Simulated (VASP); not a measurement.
# A VASP study of HoBi (LDA + U): structure first, properties next, part 2 of 2

Aim: relax HoBi with LDA + U, compute its properties on that cell and hold them against experiment. A warning ahead: between some runs the electronic state changes, as is said there, so values from before and after such a change belong to different solutions. The start is a cell from a database of measured crystal structures.

VASP 6.6.1, plane waves and PAW; the level of theory is named at each step.

Still holding for the runs below: The magnetic order is the lowest of the few collinear ones that converged above; longer or canted patterns were not tried. With U or an open f shell each start may have settled in an orbital state of its own, so the order itself isn't shown. DFT+U on an f shell has many metastable occupations, and no search among them was made; in a cell of high symmetry a shell can also be held partly filled, which no real ion shows.

So far, moment of the cell, from the last line of the log (μB): step 2 (magnetic start: ferromagnetic) 3.69; step 7 (relaxing cell and atoms (LDA + U)) 3.73; step 8 (density, ELF and potential (LDA + U)) 3.72. The relaxed cell has a = 6.235 Å (conventional setting).

**9. Bands along the symmetry lines (LDA + U)**

Levels along the symmetry lines show where the bands peak and cross; KPOINTS_OPT computes them in the converged potential.

Input file INCAR:

```
SYSTEM = HoBi
PREC = Accurate
ENCUT = 450
EDIFF = 1E-06
NELM = 150
ISMEAR = 1
SIGMA = 0.2
LREAL = .FALSE.
ALGO = Normal
GGA = CA
NBANDS = 34
ISPIN = 2
MAGMOM = 3.636 0.009
LDAU = .TRUE.
LDAUTYPE = 2
LDAUL = 3 -1
LDAUU = 5 0
LDAUJ = 0 0
LDAUPRINT = 1
LASPH = .TRUE.
LMAXMIX = 6
AMIX = 0.2
BMIX = 1E-04
AMIX_MAG = 0.8
BMIX_MAG = 1E-04
LORBIT = 11
LWAVE = .FALSE.
LCHARG = .FALSE.
KPAR = 4
```

Input file POSCAR:

```
HoBi
1.0
    0.0000000000      3.1174745132      3.1174745132
    3.1174745132      0.0000000000      3.1174745132
    3.1174745132      3.1174745132      0.0000000000
Ho Bi
1 1
Direct
    0.0000000000      0.0000000000      0.0000000000
    0.5000000000      0.5000000000      0.5000000000
```

Input file KPOINTS:

```
Automatic mesh
0
Gamma
5 5 5
0 0 0
```

Input file KPOINTS_OPT:

```
Line mode
16
Line-mode
Reciprocal
  0.00000000   0.00000000   0.00000000 GAMMA
  0.50000000   0.00000000   0.50000000 X

  0.50000000   0.00000000   0.50000000 X
  0.50000000   0.25000000   0.75000000 W

  0.50000000   0.25000000   0.75000000 W
  0.37500000   0.37500000   0.75000000 K

  0.37500000   0.37500000   0.75000000 K
  0.00000000   0.00000000   0.00000000 GAMMA

  0.00000000   0.00000000   0.00000000 GAMMA
  0.50000000   0.50000000   0.50000000 L

  0.50000000   0.50000000   0.50000000 L
  0.62500000   0.25000000   0.62500000 U

  0.62500000   0.25000000   0.62500000 U
  0.50000000   0.25000000   0.75000000 W

  0.50000000   0.25000000   0.75000000 W
  0.50000000   0.50000000   0.50000000 L

  0.50000000   0.50000000   0.50000000 L
  0.37500000   0.37500000   0.75000000 K

  0.62500000   0.25000000   0.62500000 U
  0.50000000   0.00000000   0.50000000 X
```

Potentials, in the order of the species: Ho and Bi_d (PBE family, release 64).

Started as:

```bash
$ mpirun -np 4 vasp_std
```

Elapsed: 62 s, on 4 MPI ranks of Intel Xeon 6975P-C (Granite Rapids), shared host; peak memory 0.89 GiB; 3.6 min of CPU time.

Spin-orbit coupling is off here; it can split and shift levels that hold much weight on Ho and Bi by tenths of an eV or more.

Numbers from this step:

| Quantity | Value |
| --- | --- |
| SCF cycles | 38 |
| bands | 34 |
| Fermi energy | 4.488 eV |
| pressure | 0.01758 GPa |
| moment of the cell, from the last line of the log | 3.725 μB |

Spin up. Electronic bands along the path, in eV, zero at the Fermi level; # counts the bands kept in this run:

| point | #7 | #8 | #9 | #10 | #11 | #12 | #13 | #14 |
| --- | --- | --- | --- | --- | --- | --- | --- | --- |
| Γ | -4.93 | 1.42 | 1.42 | 1.42 | 1.73 | 1.73 | 1.73 | 2.73 |
| 0.53 of the way | -4.89 | -2.41 | -0.03 | -0.03 | 0.70 | 3.18 | 3.51 | 4.11 |
| X | -4.89 | -2.48 | -0.20 | -0.20 | 0.14 | 2.87 | 3.64 | 4.29 |
| 0.53 of the way | -4.88 | -2.35 | -1.30 | -1.27 | 1.56 | 3.30 | 3.95 | 4.29 |
| W | -4.87 | -1.97 | -1.97 | -1.91 | 2.97 | 2.97 | 3.38 | 4.29 |
| 0.47 of the way | -4.87 | -2.22 | -2.17 | -1.28 | 2.12 | 3.52 | 3.72 | 4.29 |
| K | -4.88 | -2.34 | -2.25 | -0.80 | 1.53 | 3.79 | 4.19 | 4.29 |
| 0.47 of the way | -4.89 | -2.71 | -1.01 | -0.90 | 2.44 | 3.37 | 3.46 | 3.60 |
| Γ | -4.93 | 1.42 | 1.42 | 1.42 | 1.73 | 1.73 | 1.73 | 2.73 |
| 0.47 of the way | -4.91 | -1.91 | -0.34 | -0.34 | 2.12 | 2.43 | 2.43 | 5.20 |
| L | -4.86 | -4.03 | -1.29 | -1.29 | 3.52 | 3.52 | 3.53 | 3.67 |
| 0.47 of the way | -4.86 | -3.60 | -1.58 | -1.16 | 2.73 | 3.46 | 3.52 | 4.79 |
| U | -4.88 | -2.34 | -2.25 | -0.80 | 1.53 | 3.79 | 4.19 | 4.29 |
| 0.47 of the way | -4.87 | -2.25 | -2.19 | -1.19 | 2.00 | 3.58 | 3.80 | 4.29 |
| W | -4.87 | -1.97 | -1.97 | -1.91 | 2.97 | 2.97 | 3.38 | 4.29 |
| 0.47 of the way | -4.87 | -3.30 | -1.69 | -1.19 | 2.75 | 2.99 | 3.82 | 4.99 |
| L | -4.86 | -4.03 | -1.29 | -1.29 | 3.52 | 3.52 | 3.53 | 3.67 |
| 0.47 of the way | -4.86 | -3.60 | -1.58 | -1.16 | 2.73 | 3.46 | 3.52 | 4.79 |
| K | -4.88 | -2.34 | -2.25 | -0.80 | 1.53 | 3.79 | 4.19 | 4.29 |
| jump to U | -4.88 | -2.34 | -2.25 | -0.80 | 1.53 | 3.79 | 4.19 | 4.29 |
| 0.53 of the way | -4.89 | -2.44 | -1.13 | -0.38 | 0.75 | 3.42 | 3.99 | 4.17 |
| X | -4.89 | -2.48 | -0.20 | -0.20 | 0.14 | 2.87 | 3.64 | 4.29 |

Of the projections kept (Ho, Bi), the largest for each band there, as a share of the weight inside these atoms' spheres; weight between the spheres isn't counted:

| point | #7 | #8 | #9 | #10 | #11 | #12 | #13 | #14 |
| --- | --- | --- | --- | --- | --- | --- | --- | --- |
| Γ | Ho 0.99 | Bi 0.91 | Bi 0.91 | Bi 0.91 | Ho 0.90 | Ho 0.90 | Ho 0.90 | Ho 0.87 |
| X | Ho 1.00 | Bi 0.80 | Bi 0.86 | Bi 0.86 | Ho 0.85 | Ho 0.70 | Ho 0.90 | Ho 1.00 |
| W | Ho 1.00 | Bi 0.75 | Bi 0.75 | Bi 0.71 | Ho 0.77 | Ho 0.77 | Ho 0.84 | Ho 1.00 |
| K | Ho 1.00 | Bi 0.71 | Bi 0.77 | Bi 0.73 | Ho 0.79 | Ho 0.99 | Ho 0.80 | Ho 0.91 |
| Γ | Ho 0.99 | Bi 0.91 | Bi 0.91 | Bi 0.91 | Ho 0.90 | Ho 0.90 | Ho 0.90 | Ho 0.87 |
| L | Ho 1.00 | Bi 0.72 | Bi 0.65 | Bi 0.65 | Ho 0.97 | Ho 0.97 | Ho 0.94 | Bi 0.64 |

Spin down. The electronic bands at the labelled points (eV, zero at the Fermi level; # counts the bands kept in this run):

| point | #3 | #4 | #5 | #6 | #7 | #8 | #9 | #10 |
| --- | --- | --- | --- | --- | --- | --- | --- | --- |
| Γ | -2.82 | -0.02 | 1.53 | 1.53 | 1.53 | 2.00 | 2.00 | 2.00 |
| 0.53 of the way | -2.79 | -2.21 | 0.00 | 0.07 | 0.07 | 0.94 | 2.24 | 2.33 |
| X | -2.73 | -2.38 | -0.18 | -0.18 | 0.05 | 0.32 | 2.22 | 2.38 |
| 0.53 of the way | -2.74 | -2.24 | -1.23 | -1.17 | 0.05 | 1.58 | 2.21 | 2.32 |
| W | -2.71 | -1.86 | -1.86 | -1.86 | 0.05 | 2.16 | 2.16 | 2.31 |
| 0.47 of the way | -2.72 | -2.13 | -2.06 | -1.21 | 0.05 | 1.99 | 2.20 | 2.31 |
| K | -2.74 | -2.23 | -2.14 | -0.74 | 0.05 | 1.61 | 2.21 | 2.32 |
| 0.47 of the way | -2.75 | -2.36 | -0.89 | -0.79 | 0.04 | 2.17 | 2.22 | 2.30 |
| Γ | -2.82 | -0.02 | 1.53 | 1.53 | 1.53 | 2.00 | 2.00 | 2.00 |
| 0.47 of the way | -2.79 | -1.69 | -0.20 | -0.20 | 0.00 | 2.20 | 2.20 | 2.31 |
| L | -2.72 | -2.71 | -1.19 | -1.19 | 0.03 | 2.21 | 2.21 | 2.31 |
| 0.47 of the way | -2.72 | -2.71 | -1.49 | -1.07 | 0.04 | 2.17 | 2.21 | 2.31 |
| U | -2.74 | -2.23 | -2.14 | -0.74 | 0.05 | 1.61 | 2.21 | 2.32 |
| 0.47 of the way | -2.72 | -2.15 | -2.08 | -1.12 | 0.05 | 1.93 | 2.20 | 2.32 |
| W | -2.71 | -1.86 | -1.86 | -1.86 | 0.05 | 2.16 | 2.16 | 2.31 |
| 0.47 of the way | -2.73 | -2.71 | -1.60 | -1.11 | 0.05 | 2.16 | 2.19 | 2.31 |
| L | -2.72 | -2.71 | -1.19 | -1.19 | 0.03 | 2.21 | 2.21 | 2.31 |
| 0.47 of the way | -2.72 | -2.71 | -1.49 | -1.07 | 0.04 | 2.17 | 2.21 | 2.31 |
| K | -2.74 | -2.23 | -2.14 | -0.74 | 0.05 | 1.61 | 2.21 | 2.32 |
| jump to U | -2.74 | -2.23 | -2.14 | -0.74 | 0.05 | 1.61 | 2.21 | 2.32 |
| 0.53 of the way | -2.73 | -2.33 | -1.04 | -0.34 | 0.05 | 0.88 | 2.22 | 2.35 |
| X | -2.73 | -2.38 | -0.18 | -0.18 | 0.05 | 0.32 | 2.22 | 2.38 |

Of the projections kept (Ho, Bi), the largest for each band there, as a share of the weight inside these atoms' spheres; weight between the spheres isn't counted:

| point | #3 | #4 | #5 | #6 | #7 | #8 | #9 | #10 |
| --- | --- | --- | --- | --- | --- | --- | --- | --- |
| Γ | Ho 0.98 | Ho 1.00 | Bi 0.88 | Bi 0.88 | Bi 0.88 | Ho 0.89 | Ho 0.89 | Ho 0.89 |
| X | Ho 1.00 | Bi 0.80 | Bi 0.80 | Bi 0.80 | Ho 1.00 | Ho 0.84 | Ho 1.00 | Ho 0.98 |
| W | Ho 1.00 | Bi 0.73 | Bi 0.74 | Bi 0.74 | Ho 1.00 | Ho 0.99 | Ho 0.99 | Ho 1.00 |
| K | Ho 0.99 | Bi 0.63 | Bi 0.77 | Bi 0.73 | Ho 1.00 | Ho 0.85 | Ho 1.00 | Ho 0.99 |
| Γ | Ho 0.98 | Ho 1.00 | Bi 0.88 | Bi 0.88 | Bi 0.88 | Ho 0.89 | Ho 0.89 | Ho 0.89 |
| L | Ho 1.00 | Ho 1.00 | Bi 0.67 | Bi 0.67 | Ho 1.00 | Ho 1.00 | Ho 1.00 | Ho 1.00 |

There is no gap in this state.

**10. Total and projected DOS (LDA + U)**

Here the states are counted by energy and projected on the atoms. The mesh is finer than in the run before.

Changes to INCAR since step 9:

```diff
@@ -5,3 +5,3 @@
 NELM = 150
-ISMEAR = 1
+ISMEAR = -5
 SIGMA = 0.2
@@ -29 +29,2 @@
 KPAR = 4
+NEDOS = 2001
```

POSCAR is that of step 9.

Input file KPOINTS:

```
Automatic mesh
0
Gamma
8 8 8
0 0 0
```

Started as:

```bash
$ mpirun -np 4 vasp_std
```

The job ended after 35 s (4 MPI ranks; peak memory 0.89 GiB; 2 min of CPU time).

With tetrahedra the forces and stress of a metal are not exact derivatives of the energy.

This step gave:

```yaml
scf_cycles: 39
irreducible_k_points: 29
free_energy_toten: -11.93 eV
fermi_energy: 4.914 eV
pressure: -1.931 GPa
moment_of_the_cell_from_the_last_line_of_the_log: 3.973 μB
dos_at_the_fermi_level_one_point_of_the_energy_grid: 0.3901 states/eV/cell
```

Spin moment in the PAW sphere by atom:

| atom | spin moment in the PAW sphere (μB) |
| --- | --- |
| Ho1 | 3.88 |
| Bi2 | -0.01 |

The density of states has structure finer than the step of the table below, so its rows give means over 0.5 eV, whole bins alone (the curve runs from -12.0 to 1.87 eV). Peaks (eV: height): total down -4.88: 35.3, 0.13: 27.5, 0.64: 9.15; total up -7.93: 41.3, -7.79: 13.8, -7.13: 41.3; Ho f up -7.93: 40.8, -7.79: 13.7, -7.13: 41.0; Ho f down -4.88: 34.8, 0.13: 26.4, 0.64: 8.72; Bi p up -3.14: 0.279, -1.61: 0.927.

States under -12.0 eV and over 1.9 eV are left out. Density of states against energy, zero at the Fermi level; means over each step; 7 of 8 lines; values in states/eV/cell:

| energy (eV) | total down | total up | Ho f up | Ho f down | Bi p up | Bi p down | Bi s up |
| --- | --- | --- | --- | --- | --- | --- | --- |
| -11.5 | 0.00637 | 0.0118 | 0 | 0 | 2.2e-6 | 0 | 0.00727 |
| -11.0 | 0.205 | 0.236 | 7.2e-4 | 0 | 3.8e-4 | 3.4e-4 | 0.151 |
| -10.5 | 1.16 | 1.45 | 0.0108 | 0.00105 | 7.7e-4 | 8.2e-4 | 1.01 |
| -10.0 | 0.630 | 0.300 | 0.00279 | 8.0e-4 | 4.0e-5 | 1.2e-4 | 0.206 |
| -9.5 | 0 | 0 | 0 | 0 | 0 | 0 | 0 |
| -9.0 | 0 | 0 | 0 | 0 | 0 | 0 | 0 |
| -8.5 | 0 | 0 | 0 | 0 | 0 | 0 | 0 |
| -8.0 | 0 | 7.49 | 7.41 | 0 | 0.00351 | 0 | 0.0108 |
| -7.5 | 0 | 0.496 | 0.492 | 0 | 0 | 0 | 3.6e-6 |
| -7.0 | 0 | 5.99 | 5.94 | 0 | 0.00104 | 0 | 1.5e-5 |
| -6.5 | 0 | 0 | 0 | 0 | 0 | 0 | 0 |
| -6.0 | 0 | 0 | 0 | 0 | 0 | 0 | 0 |
| -5.5 | 0 | 0 | 0 | 0 | 0 | 0 | 0 |
| -5.0 | 6.00 | 0 | 0 | 5.91 | 0 | 0.00455 | 0 |
| -4.5 | 0.00327 | 0.0164 | 0 | 0 | 0.00389 | 8.0e-4 | 1.1e-4 |
| -4.0 | 0.215 | 0.287 | 6.0e-4 | 0.00173 | 0.0702 | 0.0531 | 0.00285 |
| -3.5 | 0.657 | 0.730 | 0.00196 | 0.00620 | 0.187 | 0.169 | 0.0104 |
| -3.0 | 0.816 | 0.723 | 0.00174 | 0.00652 | 0.196 | 0.222 | 0.0106 |
| -2.5 | 0.262 | 0.359 | 9.2e-4 | 0.00381 | 0.100 | 0.0732 | 0.00504 |
| -2.0 | 0.926 | 0.996 | 0.00209 | 0.0103 | 0.292 | 0.273 | 0.00325 |
| -1.5 | 1.88 | 1.80 | 0.00591 | 0.0466 | 0.576 | 0.612 | 0.00277 |
| -1.0 | 0.967 | 0.740 | 0.00412 | 0.102 | 0.244 | 0.306 | 0.00156 |
| -0.5 | 0.268 | 0.256 | 0.00173 | 0.0896 | 0.0843 | 0.0682 | 4.4e-4 |
| 0.0 | 5.28 | 0.125 | 7.3e-4 | 4.97 | 0.0290 | 0.0242 | 2.3e-4 |
| 0.5 | 2.73 | 0.188 | 7.2e-4 | 2.48 | 0.0177 | 0.0397 | 4.8e-4 |
| 1.0 | 0.321 | 0.415 | 0.00141 | 0.0947 | 0.0248 | 0.0183 | 0.00174 |
| 1.5 | 0.557 | 0.699 | 0.00233 | 0.0417 | 0.0300 | 0.0287 | 0.00552 |

This run seems to have found another electronic state than the one before it at this level: the energy moves by -209 meV an atom and the largest moment from 3.64 to 3.88 μB. Its forces, stress and levels belong to that state. Of the states within 0.3 eV of the Fermi level, the largest shares in the PAW spheres are Ho f 91 %. The rest lies in smaller channels or between the spheres.

**11. Independent-particle dielectric function (LDA + U)**

LOPTICS sums transitions from filled to empty bands.

Changes to INCAR since step 10:

```diff
@@ -5,3 +5,3 @@
 NELM = 150
-ISMEAR = -5
+ISMEAR = 1
 SIGMA = 0.2
@@ -29,2 +29,4 @@
 KPAR = 4
-NEDOS = 2001
+LOPTICS = .TRUE.
+NEDOS = 1500
+CSHIFT = 0.1
```

POSCAR is that of step 10.

KPOINTS is that of step 10.

Started as:

```bash
$ mpirun -np 4 vasp_std
```

Wall time 40 s (4 MPI ranks); peak memory 1.3 GiB.

These are independent-particle spectra without excitons or local fields. Fine structure and low peaks depend on the mesh and on CSHIFT. The intraband (Drude) part is not in this spectrum.

This step gave:

* SCF cycles: 44
* free energy (TOTEN): -11.54 eV
* energy at zero smearing: -11.53 eV
* Fermi energy: 4.397 eV
* pressure: -0.6070 GPa
* moment of the cell, from the last line of the log: 3.772 μB

Spin moment in the PAW sphere by atom:

| atom | spin moment in the PAW sphere (μB) |
| --- | --- |
| Ho1 | 3.69 |
| Bi2 | 0.00 |

The imaginary dielectric function, xx has structure finer than the step of the table below, so its rows give means over 0.5 eV, whole bins alone (the curve runs from 0 to 25.0 eV). Peaks (eV: height): 0.21: 85.4, 1.30: 28.7.

The imaginary dielectric function, xx by photon energy; means over each step:

| photon energy (eV) | imaginary dielectric function, xx |
| --- | --- |
| 0.5 | 53.0 |
| 1.0 | 20.2 |
| 1.5 | 20.0 |
| 2.0 | 6.33 |
| 2.5 | 10.9 |
| 3.0 | 11.2 |
| 3.5 | 11.0 |
| 4.0 | 12.4 |
| 4.5 | 11.8 |
| 5.0 | 7.98 |
| 5.5 | 7.07 |
| 6.0 | 8.12 |
| 6.5 | 6.91 |
| 7.0 | 4.25 |
| 7.5 | 2.25 |
| 8.0 | 2.45 |
| 8.5 | 1.54 |
| 9.0 | 0.980 |
| 9.5 | 1.04 |
| 10.0 | 1.19 |
| 10.5 | 1.06 |
| 11.0 | 0.899 |
| 11.5 | 1.02 |
| 12.0 | 0.788 |
| 12.5 | 0.597 |
| 13.0 | 0.727 |
| 13.5 | 0.872 |
| 14.0 | 0.673 |
| 14.5 | 0.449 |
| 15.0 | 0.367 |
| 15.5 | 0.279 |
| 16.0 | 0.223 |
| 16.5 | 0.184 |
| 17.0 | 0.176 |
| 17.5 | 0.131 |
| 18.0 | 0.152 |
| 18.5 | 0.122 |
| 19.0 | 0.0915 |
| 19.5 | 0.0599 |
| 20.0 | 0.0583 |
| 20.5 | 0.0540 |
| 21.0 | 0.0593 |
| 21.5 | 0.125 |
| 22.0 | 0.110 |
| 22.5 | 0.105 |
| 23.0 | 0.158 |
| 23.5 | 0.245 |
| 24.0 | 0.398 |
| 24.5 | 0.552 |

The real dielectric function, xx by photon energy:

photon energy (eV), real dielectric function, xx and a bar from the least value:
```
        0        145 ##############################
        1         10 ###
        2          4 ##
        3          5 ##
        4          4 ##
        5         -2 #
        6         -2 #
        7         -5 
        8         -3 #
        9         -2 #
       10         -1 #
       11          0 #
       12          0 #
       13          0 #
       14          0 #
       15          0 #
       16          0 #
       17          0 #
       18          1 #
       19          1 #
       20          1 #
       21          1 #
       22          1 #
       23          1 #
       24          2 #
```

This run seems to have found another electronic state than the one before it at this level: the energy moves by +199 meV an atom and the largest moment from 3.88 to 3.69 μB. Its forces, stress and levels belong to that state.

**12. Zone-centre phonons (LDA + U)**

Zone-centre modes test whether the atoms sit at a minimum within this cell. IBRION = 6 takes the force constants from differences of forces between displaced cells, so the forces must be tight.

Changes to INCAR since step 11:

```diff
@@ -3,3 +3,3 @@
 ENCUT = 450
-EDIFF = 1E-06
+EDIFF = 1E-08
 NELM = 150
@@ -10,3 +10,3 @@
 GGA = CA
-NBANDS = 34
+NBANDS = 28
 ISPIN = 2
@@ -29,4 +29,6 @@
 KPAR = 4
-LOPTICS = .TRUE.
-NEDOS = 1500
-CSHIFT = 0.1
+IBRION = 6
+NFREE = 2
+POTIM = 0.015
+ISIF = 2
+NSW = 1
```

POSCAR is that of step 11.

Input file KPOINTS:

```
Automatic mesh
0
Gamma
11 11 11
0 0 0
```

Started as:

```bash
$ mpirun -np 4 vasp_std
```

The job ended after 3.3 min (4 MPI ranks; peak memory 2.2 GiB; 12 min of CPU time).

The last energy, forces, stress and levels in OUTCAR belong to the last displaced cell, not to the cell of POSCAR.

Numbers from this step:

* bands: 28
* irreducible k-points: 56
* pressure of the cell: -0.6924 GPa
* largest force of the cell: 0 eV/Å

Modes at Γ, with each element's share of the kinetic energy:

| mode | frequency (cm⁻¹) | symmetry | Ho % | Bi % |
| --- | --- | --- | --- | --- |
| 1 | -0.5 | acoustic | 45 | 55 |
| 2 | -0.5 | acoustic | 45 | 55 |
| 3 | -0.5 | acoustic | 45 | 55 |
| 4 | 116.2 | T1u | 55 | 45 |
| 5 | 116.2 | T1u | 55 | 45 |
| 6 | 116.2 | T1u | 55 | 45 |

Displacements in mode 4 (116.2 cm⁻¹), the largest set to 1:
```
Ho1  0.00  0.00  1.00
Bi2  0.00  0.00 -0.80
```

The three acoustic modes lie within 0.5 cm⁻¹ of zero, and all others are real. By the characters of their eigenvectors the optical modes sort into (cm⁻¹) infrared active: T1u 116.

**13. A single point (LDA + U) with a changed input**

A single point gives energy, forces and stress at these settings. Some settings are moved from the usual, to see what they do.

Changes to INCAR since step 12:

```diff
@@ -3,3 +3,3 @@
 ENCUT = 450
-EDIFF = 1E-08
+EDIFF = 1E-06
 NELM = 150
@@ -29,6 +29,4 @@
 KPAR = 4
-IBRION = 6
-NFREE = 2
-POTIM = 0.015
 ISIF = 2
-NSW = 1
+KSPACING = 0.4
+NELECT = 35
```

POSCAR is that of step 12.

Started as:

```bash
$ mpirun -np 4 vasp_std
```

It took 30 s on 4 MPI ranks; peak memory 0.74 GiB.

The run converged; its settings lie outside those of the reference runs, so its numbers are set aside.

Settings moved from the usual: KSPACING = 0.4 and NELECT = 35.0.

NELECT differs from the neutral count, so the cell is charged against a uniform background: another system, not a numerical setting. The mesh holds 10 irreducible points against 10.

**14. Summary of results**

```
relaxed volume                            : 30.30 Å³/atom
relaxed conventional cell a, b, c         : 6.235, 6.235, 6.235 Å
space group after relaxing, within 0.02 Å : Fm-3m (No. 225)
moment of the cell (8×8×8 mesh)           : 3.97 μB
largest site moment (8×8×8 mesh)          : 3.88 μB on Ho1
band gap                                  : none, a metal
DOS at the Fermi level                    : 0.390 states/eV/cell
highest zone-centre mode                  : 116 cm⁻¹
```

Between some runs the electronic state changed, so values from before and after such a change don't describe one solution. Each value belongs to the state of the run that gave it; which state is the ground state of this level was not settled, though the lowest energy at equal settings points to it. Against the listed cell the volume lies +0.3 %. Bands along the symmetry lines (LDA + U), spin up: Of the bands kept, 3 cross the Fermi level on this path. Bands along the symmetry lines (LDA + U), spin down: Of the bands kept, 2 cross the Fermi level on this path. Zone-centre phonons (LDA + U): The highest mode in this list at Γ, 116.2 cm⁻¹, has its largest share on Ho (55 % of the kinetic energy). Spin-orbit coupling is left out, and with elements this heavy it would split and shift bands near the Fermi level. The k-sampling is coarse for a metal, so the Fermi level, moments, pressures and the shape of the cell carry errors. Only a few collinear orders were tried, on the cell as listed. The runs after the search are ferromagnetic, while the crystal orders antiferromagnetically, so what depends on the order belongs to another state. Modes at Γ alone can't show that the crystal is stable at other wave vectors. No search among competing phases was made, and a listed structure need not be the one stable at ambient conditions. All values are for a static lattice at zero temperature.

Comparison with the measured values:

```
              quantity  measured      LDA, DFT+U
lattice constant a (Å)     6.229  6.235 (+0.1 %)
```

Measured values from arxiv:1309.1113 (2013).

Verdict: The lattice constant a is off by +0.1 %. The sample is antiferromagnetic and the order used is not, so the match is not graded. For lattice constants the calculation has a static lattice, without zero-point motion or thermal expansion.

[Lines on the potential files, build, host, timing and source positions are cut from VASP's logs without a mark.]

[Logs are printed without paths, hosts, clocks, repeated set-up lines and the standing remarks that a program may print on its own settings, such as how far it seeks lower states.]

[Hosts, paths, dates, database ids (printed as entryN), source tags and the programs' standing remarks are cut or masked in the printed files.]

[A measured line is paired with the nearest computed mode of its activity, which favours agreement.]

[In band tables of VASP the shares of atoms and orbitals are scaled to a sum of 1 inside the atoms' spheres.]
